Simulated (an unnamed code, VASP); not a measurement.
# Cross-check of MoSe2 (MoSe2 monolayer) between VASP and the unnamed code, part 2 of 2

One calculation is typed for both programs; each brings its own data sets and cutoff. How far apart do they land?

VASP 6.6.1 and the unnamed code.

So far: The structure; VASP: G0W0 gap, PBE.

In doubt: GW ran without a cut-off Coulomb interaction for the vacuum, so the values of those runs are not to be relied on.

## Step 3: unnamed code: G0W0 gap, PBE

Level of this step: the unnamed code beside VASP: G0W0 on Kohn-Sham DFT, plane waves, PBE, G0W0 (unnamed code).

The unnamed code runs on its default PAW (the set named soft_2) files.

The same cell, functional and mesh now go to the unnamed code, which takes its cutoff from its data sets.

Input file input.yaml:

```yaml
crystal:
  lattice:
    - [3.32, 0.0, 0.0]
    - [-1.66, 2.8752043406, 0.0]
    - [0.0, 0.0, 11.0]
  atoms:
    - { symbol: Mo, position: [0.3333333333, 0.6666666667, 0.5] }
    - { symbol: Se, position: [0.6666666667, 0.3333333333, 0.651897711] }
    - { symbol: Se, position: [0.6666666667, 0.3333333333, 0.348102289] }
hamiltonian:
  xc: pbe
  pseudopotentials: { kind: paw }
kpoints:
  mp_grid: { grid: [9, 9, 1] }
scf:
  occupations: { method: fixed }
gw:
  n_empty_bands: 195
  ecut_chi: 90.0
  qp_bands: [v2, c2]
  qp_kpoints: band_edges
  screening: { model: contour_deformation }
```

Launch:

```sh
dft run input.yaml --threads 4 --pin off --max-ram 9216MiB --backend cpu --events-out ev --progress --plain --runs-dir out
```

Numbers of over 12 decimals in the logs are rounded to 6 here.

Output:

```text
Engine: dft, aarch64-unknown-linux-gnu
Pseudopotentials: kind: paw
Pseudopotential: Mo, paw, valence charge 14, recommended cutoff 420 eV (normal), Mo.paw
Pseudopotential: Se, paw, valence charge 16, recommended cutoff 420 eV (normal), Se.paw
Functional definition: PBE
  parameter kappa = 0.804
  parameter beta = 0.066725
  exchange = pbe_x(kappa = kappa, mu = beta*pi^2/3)
  correlation = pbe_c(beta = beta)
Crystal: 3 atoms, lattice volume = 105.002 Å³
Basis set: ecut = 420 eV, 2089 PW (Γ)
Bands: 28, of which v1, the nominal top of the filled ones, is band 23 counted from 1 (22 counted from 0)
Symmetry: 12 space group operations
Space group: P-6m2 (ITA 187), of the structure as read, at distance tolerance 4.7e-5 Å
k-points: 12 of 81 (time reversal used)
Non-local potential: Mo, projectors of the file, l = 0: 3, l = 1: 2, l = 2: 2, l = 3: 1
Non-local potential: Se, projectors of the file, l = 0: 2, l = 1: 2, l = 2: 3, l = 3: 1
PAW form: soft (Blöchl's): semilocal exchange-correlation on the pseudo side does not see the compensation charge
PAW one-centre angular grid: Mo, 590 points (default); XC on 64 Gauss nodes
PAW one-centre angular grid: Se, 590 points (default); XC on 64 Gauss nodes
Initial density: superposition of atomic densities (neutral atoms: chi_scale 0, normalization atom), corrected by the library's trained network
Initial wavefunctions: pseudopotential atomic-orbital guess
Functional: x = pbe(κ = 0.804, μ = 0.219515), c = pbe(β = 0.066725)
SCF iter   1: F=—  HF=-15896.218371 eV  |F-HF|=—  |Δ(HF+E_count)|=         —  Δρ=3.72e-3  dr2=5.49e-3  ethr=1.77e-3  ⟨swp⟩=5.0  Hψ=1210  notcnv=0  defer=29
preconditioner: auto → Resta (q_TF=auto, 2.378 Å⁻¹)  ε∞=4.5  [insulator: Δε(μ)=1.458 eV  Ē_g=8.246 eV  n_scr=26 (ndim 8)  ℏωp=15.4 eV  f_vac=0.425  ε∞_Penn≈4.5  vacuum switching on, ρ_ref=4.9e-3 e/Å³]
SCF iter   2: F=—  HF=-15896.222904 eV  |F-HF|=—  |Δ(HF+E_count)|=   4.53e-3  Δρ=2.14e-3  dr2=1.79e-3  ethr=1.19e-5  ⟨swp⟩=2.8  Hψ=617  notcnv=0  defer=36
SCF iter   3: F=—  HF=-15896.224840 eV  |F-HF|=—  |Δ(HF+E_count)|=   1.94e-3  Δρ=1.08e-3  dr2=9.63e-4  ethr=3.88e-6  ⟨swp⟩=2.0  Hψ=436  notcnv=0  defer=36
SCF iter   4: F=—  HF=-15896.225251 eV  |F-HF|=—  |Δ(HF+E_count)|=   4.10e-4  Δρ=9.65e-5  dr2=9.31e-6  ethr=2.09e-6  ⟨swp⟩=2.0  Hψ=431  notcnv=0  defer=36
SCF iter   5: F=—  HF=-15896.225254 eV  |F-HF|=—  |Δ(HF+E_count)|=   3.59e-6  Δρ=3.05e-5  dr2=7.14e-7  ethr=2.02e-8  ⟨swp⟩=2.0  Hψ=600  notcnv=0  defer=18
SCF iter   6: F=-15896.225255 eV  HF=-15896.225255 eV  |F-HF|=5.84e-8  |Δ(HF+E_count)|=   3.00e-7  Δρ=7.82e-6  dr2=4.35e-8  ethr=2.17e-10  ⟨swp⟩=10.8  Hψ=1366  notcnv=0
SCF 1 converged in 6 iterations: F = -15896.225255 eV  dr2 = 4.35e-8
  greatest PAW one-centre occupation: 1.000 electrons in one spin orbital (limit 2), on the Se atom at site 1 (counted from 0), in its partial waves of l = 2
NSCF: frozen V_eff on 12 k-points
G₀W₀ screening: q 1/12
G₀W₀ screening: q 2/12 (q-point 7)
G₀W₀ screening: q 3/12 (q-point 8)
G₀W₀ screening: q 4/12 (q-point 11)
G₀W₀ screening: q 5/12 (q-point 2)
G₀W₀ screening: q 6/12 (q-point 3)
G₀W₀ screening: q 7/12 (q-point 4)
G₀W₀ screening: q 8/12 (q-point 5)
G₀W₀ screening: q 9/12 (q-point 6)
G₀W₀ screening: q 10/12 (q-point 9)
G₀W₀ screening: q 11/12 (q-point 10)
G₀W₀ screening: q 12/12
G₀W₀ self-energy: k 1/12
G₀W₀ self-energy: k 2/12
G₀W₀ self-energy: k 3/12
G₀W₀ self-energy: k 4/12
G₀W₀ self-energy: k 5/12
G₀W₀ self-energy: k 6/12
G₀W₀ self-energy: k 7/12
G₀W₀ self-energy: k 8/12
G₀W₀ self-energy: k 9/12
G₀W₀ self-energy: k 10/12
G₀W₀ self-energy: k 11/12
G₀W₀ self-energy: k 12/12
NSCF: frozen V_eff on 1 k-points
NSCF: frozen V_eff on 1 k-points
[...]
SCF converged after 6 iterations
Free energy (F): -15896.225255 eV
Harris-Foulkes:  -15896.225255 eV  (|F-HF|=5.84e-8)
Internal energy: -15896.225255 eV  (E = F + TS)
E sigma→0 (E₀):  -15896.225255 eV
Fermi energy:    4.702877 eV
--- Per-component energies (eV) ---
  E_band       = -1150.304390
  E_kinetic    = 677.955798
  E_local      = -15803.812139  (includes V_loc(G=0)·N_el)
  E_nonlocal   = -1047.956489
  E_hartree    = 7577.881779
  E_xc         = -392.136903
  E_vxc        = -425.682618  (∫ρ·V_xc dr)
  E_paw        = -7024.171677  (= ΣΔE_a)
  E_vpaw       = 293.416439  (= ΣTr[D̂ρ^β])
  E_aug_tail   = -0.001123  (compensation charges beyond the density's cutoff)
  E_ewald      = 116.015500
  E_smearing   = -0.000000  (= −TS)
  E_closure    = 0.000000  (closes the sum)
  Σ components = -15896.225255   (vs F -15896.225255, Δ=0.00e0)
--- Band table (eV; the first three rows and the last of 12) ---
  k-point 0: bands = [... 19 lower, 2.8844, 3.5549, 3.5549, 4.4365, 7.5258, 7.5258, 7.7563, 7.7563, ... 1 higher]
  k-point 1: bands = [... 19 lower, 2.7467, 3.2954, 3.7414, 4.3756, 7.1148, 7.1347, 7.5172, 7.7638, ... 1 higher]
  k-point 2: bands = [... 19 lower, 2.7595, 3.1750, 3.4877, 4.0390, 6.5384, 7.0369, 7.1036, 8.2075, ... 1 higher]
  k-point 11: bands = [... 19 lower, 1.3217, 1.7910, 2.5932, 4.7029, 6.1535, 7.2791, 7.7364, 9.0231, ... 1 higher]
--- G₀W₀: contour deformation, 7 samples at zero and on the imaginary axis and 1 off it, 81 q-points, 195 empty bands' worth ---
  eigenvalues of the whole cell's RPA ε∞ on this k-mesh (on a slab, of 1 + 4πα/V) = 1.9717, 9.9170, 9.9170; static W/v taken at q = 0 is 0.809608
  bands read: the sum over 218 bands ends inside a degenerate multiplet in 1 slot, whose members it reads at an even weight; the widest, k=0: bands 218 to 219 (counted from 1) at 1/2 each
  gw.qp_kpoints: band_edges: 12 of 12 stored k-points solved, in 1 pass; an edge of the gap read off the rows below is read off those points alone
    ik  band        ε_KS         Σx   Σc(E_QP)       V_xc       Z   E_QP_lin       E_QP  E_QP is
     0    22      3.5549   -20.0038     1.2244   -18.7683  0.7208     3.5437     3.5437  root
     0    23      4.4365   -18.3942     0.8771   -17.4909  0.7144     4.4102     4.4102  root
     0    24      7.5258   -13.7780    -3.9070   -18.1678  0.7196     8.0168     8.0085  root
     0    25      7.5258   -13.7780    -3.9070   -18.1678  0.7196     8.0168     8.0085  root
     1    22      3.7414   -18.0948     1.5929   -16.2179  0.7317     3.4554     3.4574  root
     1    23      4.3756   -18.6928     0.8948   -17.7900  0.7133     4.3677     4.3677  root
     1    24      7.1148   -13.0200    -3.8462   -17.2868  0.7159     7.5416     7.5353  root
     1    25      7.1347   -13.8246    -3.9036   -18.2630  0.7280     7.6778     7.6695  root
     2    22      3.4877   -17.2683     1.9859   -14.8526  0.7291     3.0524     3.0580  root
     2    23      4.0390   -19.0298     1.0516   -17.9920  0.7084     4.0528     4.0528  root
     2    24      6.5384   -13.0898    -3.7906   -17.3351  0.7205     6.9991     6.9931  root
     2    25      7.0369   -14.3580    -3.8477   -18.6779  0.7090     7.5168     7.5090  root
     3    22      3.6769   -18.9831     1.6578   -17.1442  0.7197     3.4950     3.4959  root
     3    23      3.7265   -18.4353     1.1947   -17.2076  0.7065     3.6935     3.6936  root
     3    24      6.6211   -14.0597    -4.0749   -18.6644  0.7088     7.1600     7.1509  root
     3    25      6.6771   -15.2804    -3.9305   -19.7745  0.7077     7.2506     7.2407  root
     4    22      3.9370   -17.6341     1.1363   -16.3586  0.7204     3.7972     3.7977  root
     4    23      3.9897   -18.2912     1.6246   -16.3905  0.7317     3.7118     3.7137  root
     4    24      6.5710   -16.3341    -4.1728   -21.1708  0.7003     7.2490     7.2349  root
     4    25      6.9180   -15.2399    -4.4845   -20.3248  0.6921     7.5330     7.5184  root
     5    22      3.8578   -17.6982     1.7507   -15.5764  0.7356     3.4833     3.4868  root
     5    23      4.1763   -19.1122     0.9922   -18.1387  0.7098     4.1949     4.1949  root
     5    24      6.6089   -12.9518    -3.7156   -17.1016  0.7227     7.0485     7.0430  root
     5    25      6.8709   -13.9745    -3.9957   -18.5621  0.7311     7.4721     7.4626  root
[...]
10    22      2.8328   -18.8440     2.3275   -16.2055  0.7042     2.5178     2.5218  root
    10    23      4.4617   -18.7879     0.6066   -18.2231  0.7148     4.5035     4.5035  root
    10    24      6.4367   -15.9081    -3.8663   -20.3725  0.7041     7.0453     7.0347  root
    10    25      7.3333   -15.1579    -4.6573   -20.3842  0.6858     7.9215     7.9024  root
    11    22      2.5932   -19.4974     2.4482   -16.7955  0.6908     2.3368     2.3395  root
    11    23      4.7029   -18.8413     0.2973   -18.6326  0.7155     4.7913     4.7914  root
    11    24      6.1535   -16.0839    -3.6055   -20.2882  0.7095     6.7612     6.7522  root
    11    25      7.2791   -13.0394    -4.2488   -17.8473  0.7221     7.8479     7.8382  root
```

The job ended after 3 min (4 threads of Arm Neoverse N1, shared host; peak memory 0.99 GiB).

In the SCF lines HF is the Harris–Foulkes energy and dr2 the Hartree energy of the density residual, in eV; the loop may stop once dr2 is under the threshold and the program's other checks hold. Hψ counts applications of the Hamiltonian.

## Step 4: Differences

Known differences besides the potentials themselves: the two programs' PAW sets differ in cores and partial waves; the data sets hold 46 valence electrons in the unnamed code (default PAW (the set named soft_2) files) and 26 in VASP; the cutoff is 420 eV in the unnamed code and 370 eV in VASP; the unnamed code integrates over frequency by contour deformation, VASP on a grid of NOMEGA points. Total energies have different zeros and are not compared.

Compared:

| quantity | unnamed code | VASP | difference |
| --- | --- | --- | --- |
| G0W0 gap on the mesh (eV) | 1.97 | 2.11 | -0.14 |
| PBE gap under it (eV) | 1.45 | 1.45 | 0.00 |

VASP's log warns that its frequency grid doesn't suit quasiparticle energies on this mesh.

## Step 5: Outcome

```yaml
difference_in_g0w0_gap_on_the_mesh_g0w0_gap_pbe: -0.14 eV
```

The difference in G0W0 gap on the mesh is -0.14 eV (G0W0 gap, PBE), at about the 0.15 eV picked in this series as the mark of a large difference. How closely two codes agree says nothing of how well the functional describes the real material.

## Going back to the frequency grid

The run discussed here is from an earlier part, so its input isn't shown above.

Before these numbers are used, one warning in the log of VASP's G0W0 run needs an answer:

```text
 -----------------------------------------------------------------------------
|                                                                             |
|           W    W    AA    RRRRR   N    N  II  N    N   GGGG   !!!           |
|           W    W   A  A   R    R  NN   N  II  NN   N  G    G  !!!           |
|           W    W  A    A  R    R  N N  N  II  N N  N  G       !!!           |
|           W WW W  AAAAAA  RRRRR   N  N N  II  N  N N  G  GGG   !            |
|           WW  WW  A    A  R   R   N   NN  II  N   NN  G    G                |
|           W    W  A    A  R    R  N    N  II  N    N   GGGG   !!!           |
|                                                                             |
|     Automatic setting of frequency mesh for GW failed. Frequency mesh       |
|     properly not suitable for determining QP energies. Consider             |
|     increasing number of kpoints.                                           |
|                                                                             |
 -----------------------------------------------------------------------------
```

With NOMEGA = 48 and the range left to VASP, the grid reaches 175 eV, and near 10 eV its points lie 0.75 eV apart. Its first step, 0.89 eV, is too large beside a starting gap of 1.45 eV. The warning suggests more k points, but the grid itself can be refined on the same mesh. Unless CSHIFT is set, fewer frequencies also mean a wider broadening of the response, and a wide broadening shifts the quasiparticle levels.

The rerun takes more frequencies, sets the end of the grid's dense part (OMEGAMAX), and fixes CSHIFT so that grid and broadening can be tested one at a time. After a fresh ground state and empty bands, the GW step runs with these changes:

```diff
-NOMEGA = 48
+NOMEGA = 384
+MAXMEM = 1400
+OMEGAMAX = 30
+CSHIFT = 0.2
```

MAXMEM only caps each rank's memory. One finer run alone wouldn't show convergence, so it is part of a series:

| run | NOMEGA | OMEGAMAX (eV) | CSHIFT (eV) | spacing near 10 eV (eV) | grid warning | gap (eV) |
| --- | --- | --- | --- | --- | --- | --- |
| first run | 48 | default | default | 0.75 | yes | 2.113 |
| the same again | 48 | default | default | 0.75 | yes | 2.113 |
| test | 192 | 30 | 0.4 | 0.29 | no | 1.982 |
| test | 192 | 30 | 0.2 | 0.29 | no | 1.977 |
| rerun | 384 | 30 | 0.2 | 0.15 | no | 1.976 |

Doubling the grid from 192 to 384 points moves the gap by 1 meV, and the warning is gone. Halving the broadening from 0.4 to 0.2 eV moves it by 5 meV. That leaves about 0.02 eV of doubt from the frequency integration. The first run was on 8 MPI ranks of AMD EPYC 9R45 (Zen 5), shared host. The new runs used another build of VASP 6.6.1, on 8 MPI ranks of AMD EPYC (Zen 4) in a virtual machine, shared host.

The quasiparticle gap on this mesh is 1.98 eV, not 2.11 eV: the first grid put it 0.14 eV (7 %) too high. The GW correction to the starting gap is +0.53 eV in place of +0.66 eV. Anything else that rests on VASP's first quasiparticle levels still carries the first grid's error. Convergence in the bands, the response cutoff and the k mesh is a separate matter, which this test doesn't settle.

Beside the unnamed code, whose run is unchanged:

| quantity (eV) | unnamed code | VASP, first | VASP, rerun | difference, first | difference, rerun |
| --- | --- | --- | --- | --- | --- |
| G0W0 gap | 1.97 | 2.11 | 1.98 | -0.14 | -0.01 |

The two programs' G0W0 gaps were 0.14 eV apart, and now are 0.01 eV apart. Most of the first difference came from VASP's frequency grid.

[Lines on the potential files, build, host, timing and source positions are cut from VASP's logs without a mark.]

[Logs are printed without paths, hosts, clocks, repeated set-up lines and the standing remarks that a program may print on its own settings, such as how far it seeks lower states.]

[Hosts, paths, dates, database ids (printed as entryN), source tags and the programs' standing remarks are cut or masked in the printed files.]
